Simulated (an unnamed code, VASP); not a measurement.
# CdSe: VASP beside the unnamed code, part 2 of 2

One calculation is typed for both programs; each brings its own data sets. How far apart do they land? The cell is taken from a series of runs on this material, whose earlier steps may have relaxed, scaled, displaced or heated it; both programs get it as it stands.

VASP 6.6.1 and the unnamed code.

So far: The structure; VASP: dielectric response, r2SCAN.

**3. The unnamed code: dielectric response, r2SCAN**

Level of this step: the unnamed code beside VASP: Kohn-Sham DFT, plane waves, r2SCAN (unnamed code).

The unnamed code runs on its default PAW (the set named soft_2) files.

The same cell, functional and mesh now go to the unnamed code, which takes its cutoff from its data sets.

Contents of input.yaml:

```yaml
crystal:
  lattice:
    - [0.0, 3.0702711986, 3.0702711986]
    - [3.0702711986, 0.0, 3.0702711986]
    - [3.0702711986, 3.0702711986, 0.0]
  atoms:
    - { symbol: Cd, position: [0.0, 0.0, 0.0] }
    - { symbol: Se, position: [0.25, 0.25, 0.25] }
kpoints:
  mp_grid: { grid: [6, 6, 6] }
scf:
  occupations: { method: fixed }
hamiltonian:
  xc: r2scan
  pseudopotentials: { kind: paw }
dielectric: {}
```

The run is started by

```
dft run input.yaml --threads 4 --pin off --max-ram 8192MiB --backend cpu --events-out ev --progress --plain --runs-dir out
```

Numbers of over 12 decimals in the logs are rounded to 6 here.

The program printed:

```text
Engine: dft, aarch64-unknown-linux-gnu
Pseudopotentials: kind: paw
Pseudopotential: Cd, paw, valence charge 20, recommended cutoff 500 eV (meta_gga), Cd.paw
Pseudopotential: Se, paw, valence charge 16, recommended cutoff 500 eV (meta_gga), Se.paw
Functional definition: r2SCAN
  parameter k0 = 0.174
  parameter k1 = 0.065
  parameter a1 = 4.9479
  exchange = r2scan_x(k0 = k0, k1 = k1, a1 = a1)
  correlation = r2scan_c
Crystal: 2 atoms, lattice volume = 57.884 Å³
Basis set: ecut = 500 eV, 1459 PW (Γ), exchange–correlation on 128×128×128 points (64 copies of the dense FFT grid, shifted against one another)
Bands: 22, of which v1, the nominal top of the filled ones, is band 18 counted from 1 (17 counted from 0)
Symmetry: 24 space group operations
k-points: 46 of 216 (irreducible under 4 space group operations, time reversal used)
Non-local potential: Cd, projectors of the file, l = 0: 3, l = 1: 2, l = 2: 2, l = 3: 1
Non-local potential: Se, projectors of the file, l = 0: 2, l = 1: 2, l = 2: 3, l = 3: 1
PAW form: soft (Blöchl's): semilocal exchange-correlation on the pseudo side does not see the compensation charge
PAW frozen core: Cd, regenerated for the run's functional (the file was generated under x = pbe(κ = 0.804, μ = 0.219515), c = pbe(β = 0.066725))
PAW frozen core: Se, regenerated for the run's functional (the file was generated under x = pbe(κ = 0.804, μ = 0.219515), c = pbe(β = 0.066725))
PAW one-centre angular grid: Cd, 590 points (default); XC on 160 Gauss nodes
PAW one-centre angular grid: Se, 590 points (default); XC on 160 Gauss nodes
Initial density: superposition of atomic densities (neutral atoms: chi_scale 0, normalization atom), corrected by the library's trained network
Initial wavefunctions: pseudopotential atomic-orbital guess
Functional: x = r2scan, c = r2scan; τ floored in thin density (d = 2e-4 eV/Å³)
SCF iter   1: F=—  HF=-13747.824727 eV  |F-HF|=—  |Δ(HF+E_count)|=         —  Δρ=5.19e-3  dr2=9.72e-3  dr2_τ=1.50e-2  ethr=1.77e-3  ⟨swp⟩=4.9  Hψ=3758  notcnv=0  defer=84
preconditioner: auto → none  [insulator: Δε(μ)=1.038 eV  Ē_g=12.724 eV  n_scr=14 (ndim 8)  ℏωp=20.7 eV  f_vac=0.216  ε∞_Penn≈3.6]
SCF iter   2: F=—  HF=-13747.832273 eV  |F-HF|=—  |Δ(HF+E_count)|=   7.55e-3  Δρ=2.46e-3  dr2=1.33e-3  dr2_τ=4.31e-4  ethr=2.70e-5  ⟨swp⟩=2.8  Hψ=2170  notcnv=0  defer=88
SCF iter   3: F=—  HF=-13747.833095 eV  |F-HF|=—  |Δ(HF+E_count)|=   8.22e-4  Δρ=8.78e-4  dr2=2.35e-4  dr2_τ=2.84e-5  ethr=3.71e-6  ⟨swp⟩=2.1  Hψ=1322  notcnv=0  defer=88
SCF iter   4: F=—  HF=-13747.833193 eV  |F-HF|=—  |Δ(HF+E_count)|=   9.84e-5  Δρ=1.23e-4  dr2=8.09e-6  dr2_τ=4.63e-7  ethr=6.52e-7  ⟨swp⟩=2.0  Hψ=1522  notcnv=0  defer=88
SCF iter   5: F=—  HF=-13747.833169 eV  |F-HF|=—  |Δ(HF+E_count)|=   2.38e-5  Δρ=3.72e-5  dr2=3.05e-7  dr2_τ=2.03e-8  ethr=2.25e-8  ⟨swp⟩=2.3  Hψ=1704  notcnv=0
SCF iter   6: F=—  HF=-13747.833173 eV  |F-HF|=—  |Δ(HF+E_count)|=   3.75e-6  Δρ=7.63e-6  dr2=2.72e-8  dr2_τ=3.57e-9  ethr=8.47e-10  ⟨swp⟩=2.0  Hψ=1426  notcnv=0
SCF iter   7: F=—  HF=-13747.833173 eV  |F-HF|=—  |Δ(HF+E_count)|=   6.39e-9  Δρ=1.69e-6  dr2=2.20e-9  dr2_τ=2.48e-10  ethr=7.55e-11  ⟨swp⟩=2.8  Hψ=1816  notcnv=0
SCF iter   8: F=-13747.833173 eV  HF=-13747.833173 eV  |F-HF|=1.82e-11  |Δ(HF+E_count)|=  8.20e-10  Δρ=1.70e-7  dr2=1.09e-11  dr2_τ=1.67e-12  ethr=1.00e-12  ⟨swp⟩=3.3  Hψ=3476  notcnv=0
SCF 1 converged in 8 iterations: F = -13747.833173 eV  dr2 = 1.09e-11
  greatest PAW one-centre occupation: 1.001 electrons in one spin orbital (limit 2), on the Cd atom at site 0 (counted from 0), in its partial waves of l = 1
NSCF: frozen V_eff on 2 k-points
DFPT response loops at Γ: preconditioner auto → none (the input reference at scf.mixing.eps_inf says where Resta's filter doesn't serve); β = 0.50; Broyden in place of MSR1
── the response to a field inside a basis, on 8×8×8 k-points: an SCF that follows is theirs, and a resumed run solves both again ──
Bands: 19, of which v1, the nominal top of the filled ones, is band 18 counted from 1 (17 counted from 0)
k-points: 60
Initial density: handed on by an earlier stage of this run
Initial wavefunctions: pseudopotential atomic-orbital guess (no wavefunctions were taken with the density)
Eigensolver: Dense (60 Hₖ)
SCF iter   1: F=—  HF=-13747.831223 eV  |F-HF|=—  |Δ(HF+E_count)|=         —  Δρ=1.88e-4  dr2=1.73e-5  dr2_τ=1.37e-5  ethr=1.00e-1
preconditioner: auto → none  [insulator: Δε(μ)=1.108 eV  Ē_g=10.289 eV  n_scr=14 (ndim 8)  ℏωp=20.7 eV  f_vac=0.213  ε∞_Penn≈5.1]
SCF iter   2: F=—  HF=-13747.831225 eV  |F-HF|=—  |Δ(HF+E_count)|=   1.49e-6  Δρ=8.09e-5  dr2=1.16e-6  dr2_τ=5.42e-7  ethr=4.80e-8
SCF iter   3: F=—  HF=-13747.831226 eV  |F-HF|=—  |Δ(HF+E_count)|=   1.31e-6  Δρ=3.99e-5  dr2=2.47e-7  dr2_τ=1.06e-7  ethr=3.22e-9
SCF iter   4: F=-13747.831227 eV  HF=-13747.831227 eV  |F-HF|=1.80e-8  |Δ(HF+E_count)|=   5.75e-7  Δρ=8.50e-6  dr2=1.29e-8  dr2_τ=3.48e-9  ethr=6.86e-10
SCF 1 converged in 4 iterations: F = -13747.831227 eV  dr2 = 1.29e-8
DFPT response loops at Γ: mixed as the last ones told, above
SCF converged after 8 iterations
Free energy (F): -13747.833173 eV
Harris-Foulkes:  -13747.833173 eV  (|F-HF|=1.82e-11)
Internal energy: -13747.833173 eV  (E = F + TS)
E sigma→0 (E₀):  -13747.833173 eV
Fermi energy:    6.774686 eV
--- Per-component energies (eV) ---
  E_band       = -940.063981
  E_kinetic    = 624.054330
  E_local      = -6445.614871  (includes V_loc(G=0)·N_el)
  E_nonlocal   = -560.651030
  E_hartree    = 3062.933841
  E_xc         = -266.501823
  E_vxc        = -351.471154  (∫ρ·V_xc dr)
  E_paw        = -6031.437523  (= ΣΔE_a)
  E_vpaw       = -354.770362  (= ΣTr[D̂ρ^β])
  E_aug_tail   = -0.000202  (compensation charges beyond the density's cutoff)
  E_vtau       = 22.521796  (kinetic-family band-sum trace: ∫τ·v_τ [+ j·A + Jᵃ·Aᵃ] dr)
  E_ewald      = -4128.286353
  E_core_change = -2.329541  (= ΣΔE_core)
  E_smearing   = -0.000000  (= −TS)
  E_closure    = -0.000000  (closes the sum)
  Σ components = -13747.833173   (vs F -13747.833173, Δ=0.00e0)
--- Band table (eV; the first three rows and the last of 46) ---
  k-point 0: bands = [... 14 lower, -0.9736, 6.7747, 6.7747, 6.7747, 7.8050, 13.2610, 13.2610, 13.2610]
  k-point 1: bands = [... 14 lower, -0.9741, 5.1825, 6.5763, 6.5763, 9.0469, 12.9397, 13.5774, 13.5774]
  k-point 2: bands = [... 14 lower, -0.9469, 3.3759, 6.2216, 6.2216, 9.6126, 13.6990, 13.7899, 13.7899]
  k-point 45: bands = [... 14 lower, -0.5587, 2.8950, 4.5401, 5.2876, 11.5955, 12.4327, 13.8149, 15.6675]
--- Dielectric response (ions clamped): 3 representative field directions + reference, inside a basis on a mesh of 512 k-points (Σ response iterations 15) ---
  ε∞ (high-frequency dielectric tensor):
        6.570666     0.000000     0.000000
        0.000000     6.570666     0.000000
        0.000000     0.000000     6.570666
  Born effective charges Z* (e; rows j = field, columns β = displacement):
    site 0:
         2.26450    0.00000    0.00000
         0.00000    2.26450    0.00000
        -0.00000    0.00000    2.26450
    site 1:
        -2.26450   -0.00000   -0.00000
        -0.00000   -2.26450   -0.00000
         0.00000   -0.00000   -2.26450
  Z* charge neutrality: 2.250e-3 e pre-enforcement
  solved inside a basis spanned on kpoints, on 8×8×8 k-points transformed towards the longest dipole: ε∞ is read to err by 2.0e-2, Z* by 2.2e-2 e (field_mesh: kpoints solves on kpoints); Z* is corrected for what the basis lacks
```

The job ended after 38 s (4 threads of Arm Neoverse V1, shared host; peak memory 0.94 GiB).

**4. Differences**

Known differences besides the potentials themselves: VASP keeps PBE cores, the unnamed code makes them for the functional; fixed occupations in the unnamed code, narrow Gaussian smearing in VASP; VASP's response is taken on the typed mesh, the unnamed code refines its own for the field response alone; the data sets hold 36 valence electrons in the unnamed code (on its default PAW (the set named soft_2) files) and 18 in VASP; the cutoff is 500 eV in the unnamed code and 440 eV in VASP; VASP takes ε∞ from a finite field, the unnamed code from linear response. Total energies have different zeros and are not compared.

Both answers:

```
quantity  unnamed  VASP  difference
   ε∞ xx    6.57  6.38     +3.02 %
   ε∞ yy    6.57  6.38     +3.02 %
   ε∞ zz    6.57  6.38     +3.02 %
```

**5. What came out**

```yaml
difference_in_eps_infinity_xx_dielectric_response_r2scan: 3.0 %
```

**Reading.** The difference in ε∞ xx is 3.0 % (dielectric response, r2SCAN), within the 5 % picked in this series as the mark of a large difference. The data sets hold unlike numbers of valence electrons (36 in the unnamed code and 18 in VASP), so part of the differences comes from the potentials. Such differences can come from data sets, numerical settings and the points named under the comparisons, not from the functional's error against experiment.

**Rerun: the field's strength, and how tightly its response was converged**

The run discussed here is shown in an earlier part, not in this one.

The log of VASP's dielectric run of CdSe at r2SCAN has this warning:

```text
 -----------------------------------------------------------------------------
|                                                                             |
|           W    W    AA    RRRRR   N    N  II  N    N   GGGG   !!!           |
|           W    W   A  A   R    R  NN   N  II  NN   N  G    G  !!!           |
|           W    W  A    A  R    R  N N  N  II  N N  N  G       !!!           |
|           W WW W  AAAAAA  RRRRR   N  N N  II  N  N N  G  GGG   !            |
|           WW  WW  A    A  R   R   N   NN  II  N   NN  G    G                |
|           W    W  A    A  R    R  N    N  II  N    N   GGGG   !!!           |
|                                                                             |
|     One or more components of EFIELD_PEAD are too large for comfort. In     |
|     all probability, you are too near to the onset of Zener tunneling.      |
|                                                                             |
|          e |E dot A_1| =  0.00000 > 1/10, E_g/N_1 =  0.01700                |
|          e |E dot A_2| =  0.03070 > 1/10, E_g/N_2 =  0.01700                |
|          e |E dot A_3| =  0.03070 > 1/10, E_g/N_3 =  0.01700                |
|                                                                             |
|     Possible SOLUTIONS:                                                     |
|      ) Choose a smaller electric field.                                     |
|      ) Use a less dense grid of k-points.                                   |
|                                                                             |
 -----------------------------------------------------------------------------
```

A finite field only has a stable state while its potential drop over the cells that the k mesh samples stays well below the gap. This field is past VASP's margin for that.

The rerun applies a weaker field. A weak field changes the energy so little that EDIFF has to be far tighter too. Changes to INCAR:

```diff
-EDIFF = 1E-08
+EDIFF = 1E-11
-NELM = 120
+NELM = 500
+EFIELD_PEAD = 0.002 0.002 0.002
```

VASP rounds the bands to 16 for these ranks. The runs side by side:

| run | field (eV/Å) | ε∞ xx |
| --- | --- | --- |
| first run | 0.01 | 6.378 |
| tighter thresholds | 0.01 | 6.404 |
| test | 0.004 | 6.403 |
| rerun | 0.002 | 6.402 |

The last two rows agree within 0.001 in ε∞, so these results are converged in this setting to about that. The warning on the field is gone from the rerun's log. The first run was on 2 MPI ranks of Intel Xeon 6975P-C (Granite Rapids), shared host. The new runs used another build of VASP 6.6.1, on 4 MPI ranks of AMD EPYC (Zen 4) in a virtual machine, shared host.

ε∞ xx goes from 6.378 to 6.402 (+0.4 %). The second row already has most of that change, so it comes mainly from how the first run was converged. The other numbers above are still those of the first settings.

Beside the unnamed code, whose run is unchanged (differences are the unnamed code less VASP):

| quantity | unnamed code | VASP, first | VASP, rerun | difference, first | difference, rerun |
| --- | --- | --- | --- | --- | --- |
| ε∞ xx | 6.571 | 6.378 | 6.402 | +0.192 | +0.169 |

[Lines on the potential files, build, host, timing and source positions are cut from VASP's logs without a mark.]

[Logs are printed without paths, hosts, clocks, repeated set-up lines and the standing remarks that a program may print on its own settings, such as how far it seeks lower states.]

[Hosts, paths, dates, database ids (printed as entryN), source tags and the programs' standing remarks are cut or masked in the printed files.]
